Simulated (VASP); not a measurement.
# MnIr (P4/mmm) in VASP: vibrations by perturbation theory with LDA

Aim: the vibrations by perturbation theory of MnIr with LDA.

Everything below comes from runs of VASP 6.6.1. Logs are shortened: lines on timing, memory, paths and dates and some standing lists are left out, and cuts for length are marked.

## 1. The cell of the first run

It takes space group P4/mmm (No. 123, tetragonal). The conventional cell has a = 2.600 Å, b = 2.600 Å, c = 3.573 Å, α = 90.00°, β = 90.00°, γ = 90.00°. Within 3.4 Å of Mn (site symmetry 4/mmm) lie 8 Ir at 2.56 Å and 4 Mn at 2.60 Å. Within 3.4 Å of Ir (site symmetry 4/mmm) lie 8 Mn at 2.56 Å and 4 Ir at 2.60 Å.

## 2. Vibrations by perturbation theory, LDA

File INCAR:

```
PREC = Accurate
ENCUT = 520
EDIFF = 1E-8
ISMEAR = -1
SIGMA = 0.15
LREAL = F
LASPH = T
NELM = 100
ALGO = Fast
ISIF = 2
LWAVE = F
LCHARG = F
GGA = CA
IBRION = 8
NSW = 1
```

File KPOINTS:

```
Automatic mesh
0
Gamma
  16 16 12
```

File POSCAR:

```
MnIr
1.0
    2.6003141451      0.0000000000      0.0000000000
    0.0000000000      2.6003141451      0.0000000000
    0.0000000000      0.0000000000      3.5725673506
Mn Ir
1 1
Direct
    0.5000000000      0.5000000000      0.5000000000
    0.0000000000      0.0000000000      0.0000000000
```

Potentials or basis: VASP PAW LDA potentials, release 64 (Mn_pv, Ir).

Launch:

```bash
$ cat potpaw_LDA.64/Mn_pv/POTCAR potpaw_LDA.64/Ir/POTCAR > POTCAR
$ mpirun -np 1 vasp_std > vasp.out
```

OUTCAR:

```text
PREC = Accurate
   ENCUT = 520
   EDIFF = 1E-8
   ISMEAR = -1
   LREAL = F
   LASPH = T
   NELM = 100
   ISIF = 2
   GGA = CA
   IBRION = 8
   NSW = 1

 ion  position               nearest neighbor table
   1  0.500  0.500  0.500-   2 2.56   2 2.56   2 2.56   2 2.56   2 2.56   2 2.56   2 2.56   2 2.56

   2  0.000  0.000  0.000-   1 2.56   1 2.56   1 2.56   1 2.56   1 2.56   1 2.56   1 2.56   1 2.56

  LATTYP: Found a simple tetragonal cell.
 ALAT       =     2.6003141451
 C/A-ratio  =     1.3738983643

  Lattice vectors:

 A1 = (   2.6003141451,   0.0000000000,   0.0000000000)
 A2 = (   0.0000000000,   2.6003141451,   0.0000000000)
 A3 = (   0.0000000000,   0.0000000000,   3.5725673506)

Analysis of symmetry for initial positions (statically):
=====================================================================
 Subroutine PRICEL returns:
 Original cell was already a primitive cell.

 Routine SETGRP: Setting up the symmetry group for a
 simple tetragonal supercell.

 Subroutine GETGRP returns: Found 16 space group operations
 (whereof 16 operations were pure point group operations)
 out of a pool of 16 trial point group operations.

The static configuration has the point symmetry D_4h.

Analysis of symmetry for dynamics (positions and initial velocities):
=====================================================================
 Subroutine PRICEL returns:
 Original cell was already a primitive cell.

 Routine SETGRP: Setting up the symmetry group for a
 simple tetragonal supercell.

 Subroutine GETGRP returns: Found 16 space group operations
 (whereof 16 operations were pure point group operations)
 out of a pool of 16 trial point group operations.

The dynamic configuration has the point symmetry D_4h.

 Subroutine INISYM returns: Found 16 space group operations
 (whereof 16 operations are pure point group operations),
[... 595 lines left out ...]
  in kB       17.6189858     17.6189858     13.8586439      0.0000000     -0.0000000      0.0000000
  external PRESSURE =      16.3655385 kB  Pullay stress =       0.0000000 kB

 VOLUME and BASIS-vectors are now :
 -----------------------------------------------------------------------------
  energy-cutoff  :      520.00
  volume of cell :       24.16
      direct lattice vectors                 reciprocal lattice vectors
     2.600314145  0.000000000  0.000000000     0.384568919  0.000000000  0.000000000
     0.000000000  2.600314145  0.000000000     0.000000000  0.384568919  0.000000000
     0.000000000  0.000000000  3.572567351     0.000000000  0.000000000  0.279910748

 POSITION                                       TOTAL-FORCE (eV/Angst)
 -----------------------------------------------------------------------------------
      1.30016      1.30016      1.78628         0.000000      0.000000      0.000000
      0.00000      0.00000      0.00000         0.000000      0.000000      0.000000
 -----------------------------------------------------------------------------------
    total drift:                               -0.000000      0.000000      0.000000

  FREE ENERGIE OF THE ION-ELECTRON SYSTEM (eV)
  ---------------------------------------------------
  free  energy   TOTEN  =       -20.8035912940 eV

  energy  without entropy=      -20.6120329879  energy(sigma->0) =      -20.70781214

[... ionic steps 2 to 3 ...]

--------------------------------------- Ionic step        4  -------------------------------------------

------------------------ aborting loop because EDIFF is reached ----------------------------------------
[... 11 lines left out ...]
[... ionic steps 8 to 8 ...]

--------------------------------------- Ionic step        9  -------------------------------------------

 Free energy of the ion-electron system (eV)
  ---------------------------------------------------
  ---------------------------------------------------
  free energy    TOTEN  =        -0.20550346 eV

  energy without entropy =       -0.20550352

------------------------ aborting loop because EDIFF is reached ----------------------------------------

 INTERNAL STRAIN TENSOR  FOR ION    2  DIRECTION 3   (eV/Angst):
 -----------------------------------------------------------------------------
     0.00670  0.00000 -0.00000
     0.00000  0.00670  0.00000
    -0.00000  0.00000 -0.00186

 INTERNAL STRAIN TENSOR FOR ION    2 for displacements in x,y,z  (eV/Angst):
          X           Y           Z          XY          YZ          ZX
  --------------------------------------------------------------------------------
  x     0.00000     0.00000     0.00000     0.00000     0.00000     0.00000
  y     0.00000     0.00000     0.00000     0.00000     0.00000     0.00000
  z     0.00000     0.00000     0.00000     0.00000     0.00000     0.00000

 SECOND DERIVATIVES (NOT SYMMETRIZED)
 ------------------------------------
               1X          1Y          1Z          2X          2Y          2Z
  1X    -4.575525    0.000000    0.000000    4.575525    0.000000    0.000000
  1Y     0.000000   -4.575525    0.000000    0.000000    4.575525    0.000000
  1Z    -0.000000    0.000000   -5.023697    0.000000    0.000000    5.023697
  2X     4.631606    0.000000    0.000000   -4.631606    0.000000    0.000000
  2Y     0.000000    4.631606    0.000000    0.000000   -4.631606    0.000000
  2Z     0.000000    0.000000    5.044874    0.000000   -0.000000   -5.044874

 Eigenvectors and eigenvalues of the dynamical matrix
 ----------------------------------------------------

   1 f  =    5.363121 THz    33.697484 2PiTHz  178.894466 cm-1    22.180077 meV
             X         Y         Z           dx          dy          dz
      1.300157  1.300157  1.786284    -0.000000    0.000000    0.881472
      0.000000  0.000000  0.000000     0.000000   -0.000000   -0.472237
[... 21 lines left out ...]
   6 f/i=    0.013018 THz     0.081793 2PiTHz    0.434226 cm-1     0.053837 meV
             X         Y         Z           dx          dy          dz
      1.300157  1.300157  1.786284    -0.402466    0.249832    0.000000
      0.000000  0.000000  0.000000    -0.748243    0.464475    0.000000

--------------------------------------------------------------------------------------------------------

 ELASTIC MODULI CONTR FROM IONIC RELAXATION (kBar)
 Direction    XX          YY          ZZ          XY          YZ          ZX
 --------------------------------------------------------------------------------
 XX           0.0000      0.0000      0.0000      0.0000      0.0000      0.0000
 YY           0.0000      0.0000      0.0000      0.0000      0.0000      0.0000
 ZZ           0.0000      0.0000      0.0000      0.0000      0.0000      0.0000
 XY           0.0000      0.0000      0.0000      0.0000      0.0000      0.0000
 YZ           0.0000      0.0000      0.0000      0.0000      0.0000      0.0000
 ZX           0.0000      0.0000      0.0000      0.0000      0.0000      0.0000
 --------------------------------------------------------------------------------
```

It took 7.3 min on 1 thread of Intel Xeon 6975P-C (Granite Rapids), shared host; peak memory 0.74 GiB.

Results:

```yaml
Highest_phonon_frequency_at_Γ: 179 cm⁻¹
```

Phonon frequencies in cm⁻¹ (negative: imaginary):
| q point | frequencies |
| --- | --- |
| (0.000, 0.000, 0.000) | 0 0 0 171 171 179 |

Caveat: the cell stands under pressure or tension, which shifts response properties; spin-orbit coupling is left out, which moves the levels of the heavy elements; the run has no spin polarisation.

A second look at the settings:

There is a warning in the output of the VASP run above:

```
Your highest band is occupied at some k-points! Unless you are
performing a calculation for an insulator or semiconductor, without
unoccupied bands, you have included TOO FEW BANDS!! Please increase
the parameter NBANDS in file INCAR to ensure that the highest band
is unoccupied at all k-points. It is always recommended to include
a few unoccupied bands to accelerate the convergence of
molecular-dynamics runs (even for insulators or semiconductors),
since the presence of unoccupied bands improves wavefunction
prediction and helps to suppress 'band-crossings'.
```

With 15 bands the highest one wasn't always empty. A run without an empty band can't tell whether further states should be occupied, and if they should, its results are off.

The run was repeated with this line in the INCAR, and nothing else changed:

```
NBANDS = 21
```

The warning no longer appears.

|  | first run | second run |
| --- | --- | --- |
| lowest mode of the calculated cell (cm⁻¹) | 0 | 0 |
| highest mode of the calculated cell (cm⁻¹) | 179 | 179 |

Here the values hardly move, which could only be known by checking.

Both runs used VASP 6.6.1, the later one in a build with local bug fixes. The second took 11 min on one core of an Intel Xeon Platinum 8375C, on a shared host.
